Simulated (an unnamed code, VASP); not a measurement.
# Cross-check of TiO2 between VASP and the unnamed code, part 2 of 2

Wanted: the spread between two codes on one cell, functional and k mesh. Of the first pair: The structure shown is the start of the unnamed-code relaxation below; VASP solves that cell, so the two are compared at the walk's first step.

VASP 6.6.1 and the unnamed code.

So far: Set-up; the unnamed code: relaxation, PBE; VASP: single point, PBE, start cell, pair 1.

### 3. VASP: single point, PBE, start cell, pair 1 (continued)

Level of this step: PBE, no spin polarisation; plane waves and PAW (Ti_sv, O) (VASP).

Numbers of over 12 decimals in the logs are rounded to 6 here.

Parts of OUTCAR (step 3):

```text
ion  position               nearest neighbor table
   1  0.333  0.333  0.320-   2 2.27   3 2.27   2 2.27   2 2.27   3 2.27   3 2.27
   2  0.000  0.000  0.282-   1 2.27   1 2.27   1 2.27
   3  0.667  0.667  0.359-   1 2.27   1 2.27   1 2.27

  LATTYP: Found a hexagonal cell.
 ALAT       =     3.4597438315
 C/A-ratio  =     8.1349228067

 Subroutine GETGRP returns: Found 12 space group operations
 (whereof  6 operations were pure point group operations)

The static configuration has the point symmetry C_3v.
 The point group associated with its full space group is D_3d.

 Found     12 irreducible k-points:

   k-points           NKPTS =     12   k-points in BZ     NKDIM =     12   number of bands    NBANDS=     18

   dimension x,y,z NGX =    28 NGY =   28 NGZ =  210
   dimension x,y,z NGXF=    56 NGYF=   56 NGZF=  420

   ENCUT  =  520.0 eV  38.22 Ry    6.18 a.u.   6.43  6.43 52.33*2*pi/ulx,y,z

   NELECT =      24.0000    total number of electrons

 k-points in reciprocal lattice and weights: Automatic mesh
   0.00000000  0.00000000  0.00000000       0.012
   0.11111111 -0.00000000  0.00000000       0.074
   0.22222222  0.00000000  0.00000000       0.074
   0.33333333 -0.00000000  0.00000000       0.074
   0.44444444  0.00000000  0.00000000       0.074
   0.22222222  0.11111111  0.00000000       0.074
   0.33333333  0.11111111  0.00000000       0.148
   0.44444444  0.11111111  0.00000000       0.148
  -0.44444444  0.11111111  0.00000000       0.074
   0.44444444  0.22222222  0.00000000       0.074
  -0.44444444  0.22222222  0.00000000       0.148
  -0.33333333  0.33333333  0.00000000       0.025

 dipolmoment           0.000000      0.000000      0.000004 electrons x Angstroem

 average (electrostatic) potential at core
       1 -88.7043       2 -80.2602       3 -80.2601

 E-fermi :  -5.9220

 k-point     1 :       0.0000    0.0000    0.0000
  band No.  band energies     occupation
    ...
      8      -9.0709      2.00000
      9      -9.0624      2.00000
     10      -6.9759      2.00000
     11      -6.9759      2.00000
     12      -6.8858      2.00000
     13      -5.2074      0.00000
     14      -5.2074      0.00000
     15      -4.3856      0.00000
     16      -2.7816      0.00000
     17      -2.7816      0.00000
    ...

 k-point     2 :       0.1111   -0.0000    0.0000
  band No.  band energies     occupation
    ...
      8      -9.0048      2.00000
      9      -8.9823      2.00000
     10      -7.3334      2.00000
     11      -7.1297      2.00000
     12      -6.7967      2.00000
     13      -5.1124      0.00000
     14      -5.0647      0.00000
     15      -4.3975      0.00000
     16      -2.9918      0.00000
     17      -2.8296      0.00000
    ...

 k-point     3 :       0.2222    0.0000    0.0000
  band No.  band energies     occupation
    ...
      8      -8.8499      2.00000
      9      -8.8356      2.00000
     10      -7.8989      2.00000
     11      -7.4274      2.00000
     12      -6.6917      2.00000
     13      -5.0003      0.00000
     14      -4.8220      0.00000
     15      -4.4843      0.00000
     16      -3.3547      0.00000
     17      -2.9208      0.00000
    ...

  Total      -13.0444559    -13.0444542     -6.5460421     -0.0000000     -0.0000000      0.0000000
  in kB      -71.6342369    -71.6342276    -35.9478947     -0.0000000     -0.0000000      0.0000000
  external PRESSURE =     -59.7387864 kB  Pullay stress =       0.0000000 kB

  energy-cutoff  :      520.00
  volume of cell :      291.75
      direct lattice vectors                 reciprocal lattice vectors
     3.459744000  0.000000000  0.000000000     0.289038727 -0.166876597  0.000000000
     1.729872000  2.996226000  0.000000000     0.000000000  0.333753195  0.000000000
     0.000000000  0.000000000 28.144749000     0.000000000  0.000000000  0.035530606

 POSITION                                       TOTAL-FORCE (eV/Angst)
 -----------------------------------------------------------------------------------
      1.72987      0.99874      9.01537        -0.000000      0.000000     -0.000000
      0.00000      0.00000      7.92919        -0.000000     -0.000000      2.987666
      3.45974      1.99748     10.10156         0.000000     -0.000000     -2.987666
 -----------------------------------------------------------------------------------
    total drift:                               -0.000000     -0.000000      0.000078

  FREE ENERGIE OF THE ION-ELECTRON SYSTEM (eV)
  ---------------------------------------------------
  free  energy   TOTEN  =       -23.8127967741 eV

  energy  without entropy=      -23.8127966034  energy(sigma->0) =      -23.81279669

 vacuum level on the upper side and lower side of the slab         1.465         1.465

 total charge
# of ion       s       p       d       tot
------------------------------------------
    1        2.136   6.095   1.472   9.703
    2        1.574   3.269   0.000   4.843
    3        1.574   3.269   0.000   4.843
--------------------------------------------------
tot          5.284  12.633   1.472  19.390

[... 3 further parts left out ...]
```

### 4. Side by side

Known differences besides the potentials themselves: the unnamed code cuts the interaction across the vacuum, VASP repeats the sheet with a dipole correction (LDIPOL); the cutoff is 420 eV in the unnamed code and 520 eV in VASP. Total energies have different zeros and are not compared.

Forces (eV/Å; atoms numbered as in POSCAR):

```
atom       unnamed x, y, z          VASP x, y, z
 Ti1   0.000, 0.000, 0.000   0.000, 0.000, 0.000
  O2   0.000, 0.000, 3.010   0.000, 0.000, 2.988
  O3  0.000, 0.000, -3.010  0.000, 0.000, -2.988
```

The forces differ by 11 meV/Å r.m.s., which is 0.8 % of the r.m.s. force of 1.408 eV/Å (both taken over all components). Where the cell holds vacuum, a pressure given here is an average over it and none of the material.

### 5. The unnamed code: relaxation, PBE

This run makes the geometry at which the two programs are then compared.

The structure compared here is the end of the unnamed-code relaxation.

This is the run of step 2 again, met here at its other cell.

### 6. VASP: single point, PBE, relaxed cell, pair 2

The same cell, functional, mesh and smearing now go to VASP, with its own data sets.

The input, INCAR:

```
SYSTEM = TiO2
PREC = Accurate
ENCUT = 520
EDIFF = 1E-06
NELM = 120
ISMEAR = -1
SIGMA = 0.05
LREAL = .FALSE.
ALGO = Normal
GGA = PE
NBANDS = 18
LASPH = .TRUE.
LORBIT = 11
LWAVE = .FALSE.
LCHARG = .FALSE.
ISIF = 2
LDIPOL = .TRUE.
IDIPOL = 3
DIPOL = 0.5 0.5 0.32
LVHAR = .TRUE.
GGA_COMPAT = .FALSE.
EFERMI = MIDGAP
NELMDL = -8
KPAR = 2
```

The input, POSCAR:

```
TiO2
1.0
    2.9896428467     -0.0000000050      0.0000000000
    1.4948214277      2.5891066510      0.0000000000
    0.0000000000      0.0000000000     28.1447485797
Ti O
1 2
Direct
    0.3333333333      0.3333333333      0.3203216866
    0.0000000000      0.0000000000      0.2860435285
    0.6666666667      0.6666666667      0.3545998448
```

The input, KPOINTS:

```
Automatic mesh
0
Gamma
9 9 1
0 0 0
```

Potentials, in the order of the species: Ti_sv and O (PBE family, release 64).

Started as:

```sh
$ mpirun -np 2 vasp_std
```

The program printed:

```text
[... set-up lines as in an earlier step ...]
 entering main loop
       N       E                     dE             d eps       ncg     rms          rms(c)
DAV:   1     0.220204630198E+03    0.22020E+03   -0.11691E+04   536   0.106E+03
DAV:   2     0.164236966041E+01   -0.21856E+03   -0.21091E+03   582   0.292E+02
DAV:   3    -0.334652044945E+02   -0.35108E+02   -0.34967E+02   678   0.118E+02
DAV:   4    -0.348176837648E+02   -0.13525E+01   -0.13508E+01   586   0.222E+01
[...]
DAV:  25    -0.264972121407E+02   -0.23294E-05   -0.63778E-08   388   0.265E-03    0.440E-04
DAV:  26    -0.264972162310E+02   -0.40903E-05   -0.82507E-08   368   0.225E-03    0.394E-04
DAV:  27    -0.264972168429E+02   -0.61197E-06   -0.73658E-09   346   0.803E-04
   1 F= -.26497217E+02 E0= -.26497217E+02  d E =-.110485E-11
```

Parts of OUTCAR (step 6):

```text
  Total        0.1814859      0.1814859      0.0632658      0.0000000      0.0000000     -0.0000000
  in kB        1.3347099      1.3347099      0.4652785      0.0000000      0.0000000     -0.0000000
  external PRESSURE =       1.0448994 kB  Pullay stress =       0.0000000 kB

 POSITION                                       TOTAL-FORCE (eV/Angst)
 -----------------------------------------------------------------------------------
      1.49482      0.86304      9.01537         0.000000      0.000000      0.000000
      0.00000      0.00000      8.05062         0.000000     -0.000000     -0.059021
      2.98964      1.72607      9.98012        -0.000000     -0.000000      0.059021
 -----------------------------------------------------------------------------------
    total drift:                                0.000000      0.000000      0.000069

  FREE ENERGIE OF THE ION-ELECTRON SYSTEM (eV)
  ---------------------------------------------------
  free  energy   TOTEN  =       -26.4972168429 eV

  energy  without entropy=      -26.4972168429  energy(sigma->0) =      -26.49721684

[... 1 part as in an earlier step ...]

[... 2 further parts left out ...]
[key lines of the parts left out:]
E-fermi :  -5.1891
```

### 7. Comparison

The two programs side by side:

```
              quantity  unnamed  VASP  difference
gap on the k mesh (eV)   2.752  2.726      +0.026
```

Forces (eV/Å; atoms numbered as in POSCAR):

```
atom      unnamed x, y, z          VASP x, y, z
 Ti1  0.000, 0.000, 0.000   0.000, 0.000, 0.000
  O2  0.000, 0.000, 0.000  0.000, 0.000, -0.059
  O3  0.000, 0.000, 0.000   0.000, 0.000, 0.059
```

The forces differ by 28 meV/Å r.m.s., where the r.m.s. force is 0.000 eV/Å in the unnamed code and 0.028 eV/Å in VASP: the atoms lie near their places of rest in the unnamed code, so a percentage would say little (all taken over all components). A gap on the mesh is an upper bound, since the band edges may lie between its points. Where the cell holds vacuum, a pressure given here is an average over it and none of the material.

### 8. Outcome

* r.m.s. force difference (single point, PBE, start cell, pair 1): 0.76 % of the r.m.s. force
* r.m.s. force difference (single point, PBE, relaxed cell, pair 2): 28 meV/Å

What this shows: The r.m.s. force difference is 28 meV/Å (single point, PBE, relaxed cell, pair 2), beyond the 12 meV/Å picked in this series as the mark of a large difference. What causes the difference of the single point, PBE, relaxed cell, pair 2 pair stays open here. How closely two codes agree says nothing of how well the functional describes the real material.

[Lines on the potential files, build, host, timing and source positions are cut from VASP's logs without a mark.]

[Logs are printed without paths, hosts, clocks, repeated set-up lines and the standing remarks that a program may print on its own settings, such as how far it seeks lower states.]

[Hosts, paths, dates, database ids (printed as entryN), source tags and the programs' standing remarks are cut or masked in the printed files.]
